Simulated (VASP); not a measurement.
# TePb (R-3m) in VASP: dielectric tensor with r2SCAN

Aim: the dielectric tensor of TePb with r2SCAN.

All numbers are computed with VASP 6.6.1; they aren't measurements. Logs are shortened: lines on timing, memory, paths and dates and some standing lists are left out, and cuts for length are marked.

### Step 1. The cell of the first run

Symmetry: R-3m, No. 166, trigonal system. The conventional cell has a = 4.806 Å, b = 4.806 Å, c = 10.851 Å, α = 90.00°, β = 90.00°, γ = 120.00°. Within 4.6 Å of Pb (site symmetry -3m) lie 6 Te at 3.31 Å and 6 Pb at 4.56 Å. Te (site symmetry -3m) has 6 Pb at 3.31 Å and 6 Te at 4.56 Å within 4.6 Å.

### Step 2. Dielectric tensor, r2SCAN (epitaxial 111 strain +4.0%)

Contents of INCAR:

```
ALGO = Normal
EDIFF = 1E-8
ENCUT = 520
ISIF = 2
ISMEAR = 0
LASPH = True
LCALCEPS = True
LCHARG = False
LMIXTAU = True
LREAL = False
LWAVE = False
METAGGA = R2SCAN
NELM = 100
PREC = Accurate
SIGMA = 0.01
```

Contents of KPOINTS:

```
k-points
0
Gamma
  6 6 6
```

Contents of POSCAR:

```
TePb
1.0
   -0.1773799080      3.2211704148      3.2211704148
    3.2211704148     -0.1773799080      3.2211704148
    3.2211704148      3.2211704148     -0.1773799080
Pb Te
1 1
Direct
    0.0000000000      0.0000000000      0.0000000000
    0.5000000000      0.5000000000      0.5000000000
```

Potentials or basis: VASP PAW PBE potentials, release 64 (Pb_d, Te).

Started as:

```bash
> cat potpaw_PBE.64/Pb_d/POTCAR potpaw_PBE.64/Te/POTCAR > POTCAR
> mpirun -np 1 vasp_std > vasp.out
```

OUTCAR:

```text
EDIFF = 1E-8
   ENCUT = 520
   ISIF = 2
   ISMEAR = 0
   LASPH = True
   LREAL = False
   METAGGA = R2SCAN
   NELM = 100
   PREC = Accurate

 ion  position               nearest neighbor table
   1  0.000  0.000  0.000-   2 3.31   2 3.31   2 3.31   2 3.31   2 3.31   2 3.31
   2  0.500  0.500  0.500-   1 3.31   1 3.31   1 3.31   1 3.31   1 3.31   1 3.31

  LATTYP: Found a trigonal (rhomboedric) cell.
 ALAT       =     4.5588750053
 COS(alpha) =     0.4442595095

  Lattice vectors:

 A1 = (  -0.1773799080,   3.2211704148,   3.2211704148)
 A2 = (   3.2211704148,  -0.1773799080,   3.2211704148)
 A3 = (   3.2211704148,   3.2211704148,  -0.1773799080)

Analysis of symmetry for initial positions (statically):
=====================================================================
 Subroutine PRICEL returns:
 Original cell was already a primitive cell.

 Routine SETGRP: Setting up the symmetry group for a
 trigonal (rhombohedral) supercell.

 Subroutine GETGRP returns: Found 12 space group operations
 (whereof 12 operations were pure point group operations)
 out of a pool of 12 trial point group operations.

The static configuration has the point symmetry D_3d.

Analysis of symmetry for dynamics (positions and initial velocities):
=====================================================================
 Subroutine PRICEL returns:
 Original cell was already a primitive cell.

 Routine SETGRP: Setting up the symmetry group for a
 trigonal (rhombohedral) supercell.

 Subroutine GETGRP returns: Found 12 space group operations
 (whereof 12 operations were pure point group operations)
 out of a pool of 12 trial point group operations.

The dynamic configuration has the point symmetry D_3d.

 Subroutine INISYM returns: Found 12 space group operations
 (whereof 12 operations are pure point group operations),
 and found     1 'primitive' translations

----------------------------------------------------------------------------------------

                                     Primitive cell

  volume of cell :      72.3612

  direct lattice vectors                    reciprocal lattice vectors
    -0.177379908  3.221170415  3.221170415    -0.142956098  0.151287007  0.151287007
     3.221170415 -0.177379908  3.221170415     0.151287007 -0.142956098  0.151287007
     3.221170415  3.221170415 -0.177379908     0.151287007  0.151287007 -0.142956098

  length of vectors
     4.558875005  4.558875005  4.558875005     0.257316853  0.257316853  0.257316853

  position of ions in fractional coordinates (direct lattice)
     0.000000000  0.000000000  0.000000000
     0.500000000  0.500000000  0.500000000

  ion indices of the primitive-cell ions
   primitive index   ion index
                 1           1
                 2           2

----------------------------------------------------------------------------------------

 KPOINTS: k-points

Automatic generation of k-mesh.
 Grid dimensions read from file:
 generate k-points for:    6    6    6

 Generating k-lattice:

  Cartesian coordinates                     Fractional coordinates (reciprocal lattice)
    -0.023826016  0.025214501  0.025214501     0.166666667 -0.000000000 -0.000000000
     0.025214501 -0.023826016  0.025214501    -0.000000000  0.166666667 -0.000000000
     0.025214501  0.025214501 -0.023826016    -0.000000000 -0.000000000  0.166666667

  Length of vectors
     0.042886142  0.042886142  0.042886142

  Shift w.r.t. Gamma in fractional coordinates (k-lattice)
     0.000000000  0.000000000  0.000000000

 Subroutine IBZKPT returns following result:
 ===========================================

 Found     32 irreducible k-points:
[... 37 lines left out ...]
   PREC   = accura    normal or accurate (medium, high low for compatibility)
   ISTART =      0    job   : 0-new  1-cont  2-samecut
   ICHARG =      2    charge: 1-file 2-atom 10-const
   ISPIN  =      1    spin polarized calculation?
   LNONCOLLINEAR =      F non collinear calculations
   LSORBIT =      F    spin-orbit coupling
   LASPH  =      T    aspherical Exc in radial PAW
   ENCUT  =  520.0 eV  38.22 Ry    6.18 a.u.   8.48  8.48  8.48*2*pi/ulx,y,z
   NELM   =    100;   NELMIN=  2; NELMDL= -5     # of ELM steps
   EDIFF  = 0.1E-07   stopping-criterion for ELM
   LREAL  =      F    real-space projection
   EDIFFG = 0.1E-06   stopping-criterion for IOM
   NSW    =      0    number of steps for IOM
   IBRION =     -1    ionic relax: 0-MD 1-quasi-New 2-CG
   NFREE  =      0    steps in history (QN), initial steepest desc. (CG)
   ISIF   =      2    stress and relaxation
   ISYM   =      2    0-nonsym 1-usesym 2-fastsym
   POTIM  = 0.5000    time-step for ionic-motion
   TEBEG  =    0.0;   TEEND  =   0.0 temperature during run
   PSTRESS=    0.0 pullay stress
   NELECT =      20.0000    total number of electrons
   NUPDOWN=      -1.0000    fix difference up-down
   EMIN   =  10.00;   EMAX   =-10.00  energy-range for DOS
   EFERMI =   0.00;   METHOD = LEGACY
   ISMEAR =     0;   SIGMA  =   0.01  broadening in eV -4-tet -1-fermi 0-gaus
   EFERMI_NEDOS =   21; number of points for ismear=-14 and -15
   IALGO  =     38    algorithm
   IMIX   =      4    mixing-type and parameters
     AMIX     =   0.40;   BMIX     =  1.00
     AMIX_MAG =   1.60;   BMIX_MAG =  1.00
  volume/ion in A,a.u.               =      36.18       244.16
  Fermi-wavevector in a.u.,A,eV,Ry     =   1.066390  2.015186 15.472389  1.137189
  Thomas-Fermi vector in A             =   2.201973
   LORBIT       =      0    0 simple, 1 ext, 2 COOP (PROOUT), +10 PAW based schemes
   METAGGA = R2SCAN    functional components
   LHFCALC =     F    Hartree Fock is set to
   AEXX    =    0.0000 exact exchange contribution
   IVDW    =     0    specifies the selected vdW correction
   LEPSILON=     F    determine dielectric tensor
   LRPA    =     F    only Hartree local field effects (RPA)
   LRPA       =     F
 non-spin polarized calculation
 Gauss-broadening in eV      SIGMA  =   0.01
  energy-cutoff  :      520.00
  volume of cell :       72.36
 maximum number of plane-waves:      1967
 NGX is ok and might be reduce to    36
   NGX = 17   NGY = 17   NGZ = 17

 Total electronic dipole moment: p[elc]=(     0.00000     0.00000     0.00000 ) |e| Angst

 number of electron      20.0000003 magnetization

 Free energy of the ion-electron system (eV)
  ---------------------------------------------------
  ext. energy  EPLUGINS =         0.00000000
  ---------------------------------------------------
  free energy    TOTEN  =       -82.66695774 eV

  energy without entropy =      -82.66695774  energy(sigma->0) =      -82.66695774

 E-fermi :   4.7975     XC(G=0):  -9.4841

 val. band max:        4.7407534261   @ k =  -0.0000  -0.0000   0.5000
 cond. band min:   10000.0000000000   @ k =   0.0000   0.0000   0.0000
 fundamental gap:   9995.2592465739
 Fermi energy:         4.7974683409

 k-point     1 :       0.0000    0.0000    0.0000
  band No.  band energies     occupation
      1     -12.6686      2.00000
      2     -12.6685      2.00000
      3     -12.6626      2.00000
      4     -12.6496      2.00000
      5     -12.6496      2.00000
      6      -7.2945      2.00000
      7      -1.2442      2.00000
      8       3.2162      2.00000
      9       3.2162      2.00000
     10       3.8329      2.00000
     11   10000.0000      0.00000
     12   10000.0000      0.00000
     13   10000.0000      0.00000
     14   10000.0000      0.00000
[... 377 lines left out ...]
      1     -12.7003      2.00000
      2     -12.6622      2.00000
      3     -12.6604      2.00000
      4     -12.6441      2.00000
      5     -12.6352      2.00000
      6      -5.6549      2.00000
      7      -3.2434      2.00000
      8       0.8237      2.00000
      9       1.5858      2.00000
     10       3.5070      2.00000
     11   10000.0000      0.00000
     12   10000.0000      0.00000
     13   10000.0000      0.00000
     14   10000.0000      0.00000

 [... further k-points ...]

------------------------ aborting loop because EDIFF is reached ----------------------------------------

            Ionic dipole moment: p[ion]=(   -18.79488   -18.79488   -18.79488 ) |e| Angst

 Total electronic dipole moment: p[elc]=(    -0.00366    -0.00366     0.07998 ) |e| Angst

 MACROSCOPIC STATIC DIELECTRIC TENSOR (including local field effects)
 ------------------------------------------------------
          21.000969    -0.914208    -0.914208
          -0.914208    21.000969    -0.914208
          -0.914208    -0.914208    21.000969
 ------------------------------------------------------

 PIEZOELECTRIC TENSOR (including local field effects) (e Angst)
          XX          YY          ZZ          XY          YZ          ZX
  --------------------------------------------------------------------------------
  x     0.00000     0.00000     0.00000     0.00000     0.00000     0.00000
  y     0.00000     0.00000     0.00000     0.00000     0.00000     0.00000
  z     0.00000     0.00000     0.00000     0.00000     0.00000     0.00000

 PIEZOELECTRIC TENSOR (including local field effects) (C/m^2)
          XX          YY          ZZ          XY          YZ          ZX
  --------------------------------------------------------------------------------
  x     0.00000     0.00000     0.00000     0.00000     0.00000     0.00000
  y     0.00000     0.00000     0.00000     0.00000     0.00000     0.00000
  z     0.00000     0.00000     0.00000     0.00000     0.00000     0.00000

 BORN EFFECTIVE CHARGES (including local field effects) (in |e|, cummulative output)
 ---------------------------------------------------------------------------------
 ion    1
    1     5.61754    -0.42688    -0.42688
    2    -0.42688     5.61754    -0.42688
    3    -0.42688    -0.42688     5.61754
 ion    2
    1    -5.61754     0.42688     0.42688
    2     0.42688    -5.61754     0.42688
    3     0.42688     0.42688    -5.61754

  FORCE on cell =-STRESS in cart. coord.  units (eV):
  Direction    XX          YY          ZZ          XY          YZ          ZX
  --------------------------------------------------------------------------------------
  -------------------------------------------------------------------------------------
  Total       -0.6717367     -0.6717367     -0.6717367      0.3375109      0.3375109      0.3375109
  in kB      -14.8731828    -14.8731828    -14.8731828      7.4729588      7.4729588      7.4729588
  external PRESSURE =     -14.8731828 kB  Pullay stress =       0.0000000 kB

 VOLUME and BASIS-vectors are now :
 -----------------------------------------------------------------------------
  energy-cutoff  :      520.00
  volume of cell :       72.36
      direct lattice vectors                 reciprocal lattice vectors
    -0.177379908  3.221170415  3.221170415    -0.142956098  0.151287007  0.151287007
     3.221170415 -0.177379908  3.221170415     0.151287007 -0.142956098  0.151287007
     3.221170415  3.221170415 -0.177379908     0.151287007  0.151287007 -0.142956098

 POSITION                                       TOTAL-FORCE (eV/Angst)
 -----------------------------------------------------------------------------------
      0.00000      0.00000      0.00000        -0.000000     -0.000000     -0.000000
      3.13248      3.13248      3.13248         0.000000      0.000000      0.000000
 -----------------------------------------------------------------------------------
    total drift:                                0.000000      0.000000      0.000000

  FREE ENERGIE OF THE ION-ELECTRON SYSTEM (eV)
  ---------------------------------------------------
  free  energy   TOTEN  =       -82.6669577391 eV

  energy  without entropy=      -82.6669577391  energy(sigma->0) =      -82.66695774
```

Wall time 69 min (1 thread of Intel Xeon Platinum 8259CL at 2.50GHz (Skylake/Cascade Lake), shared host); peak memory 0.47 GiB.

Results:

```yaml
Band_gap_on_the_k_mesh: 0.64 eV (least direct gap 1.02 eV)
Electronic_dielectric_tensor_diagonal: 21.00
Born_charges_mean_of_the_diagonal: Pb +5.62; Te -5.62 e
```

Electronic dielectric tensor:
```
21.00 -0.91 -0.91
-0.91 21.00 -0.91
-0.91 -0.91 21.00
```

Born effective charge tensors (e):
atom 1, Pb
```
 5.62 -0.43 -0.43
-0.43  5.62 -0.43
-0.43 -0.43  5.62
```
atom 2, Te
```
-5.62  0.43  0.43
 0.43 -5.62  0.43
 0.43  0.43 -5.62
```

Dipole moments of the cell (e·Å, modulo the quantum; the electronic one includes what the last applied field induces): ionic -18.795, -18.795, -18.795; electronic -0.004, -0.004, 0.080

Caveat: the cell differs from its parent crystal (epitaxial 111 strain +4.0%); the gap is small at this level, so the dielectric constant is sensitive to it; the structure was generated, so it needn't be the stable form of TePb; the PAW data sets were made with another functional, which shifts forces and pressure a little; spin-orbit coupling is left out, which moves the levels of the heavy elements. A k mesh can miss the band edges.

Where the log of VASP gives a gap of about 10000 eV, its empty bands hold a placeholder energy. The results here don't use that gap.

A second look at the settings:

The output of the VASP run above holds a warning:

```
One or more components of EFIELD_PEAD are too large for comfort. In
all probability, you are too near to the onset of Zener tunneling.
Possible SOLUTIONS:
) Choose a smaller electric field.
) Use a less dense grid of k-points.
```

The finite field is too strong for this gap and k mesh. Near the onset of Zener tunnelling the polarised state is no longer stable, and the response needn't be linear. A weaker field also needs a tight EDIFF, as the signal shrinks with it.

So the calculation was run again with this line in the INCAR, all else as before:

```
EFIELD_PEAD = 0.002 0.002 0.002
```

The warning no longer appears.

|  | first run | second run |
| --- | --- | --- |
| electronic dielectric constant, mean of the diagonal | 21.00 | 20.99 |
| largest Born charge in size, mean of the diagonal (e) | 5.62 | 5.66 |

With the change the largest Born charge rises by 0.04 e. The weaker field's signal is nearer the noise of the electronic convergence, so the difference is a guide to the uncertainty rather than a correction.

Both runs used VASP 6.6.1, the later one in a build with local bug fixes that don't change this comparison. The second took 41 min on one core of an Intel Xeon Platinum 8259CL, on a shared host.
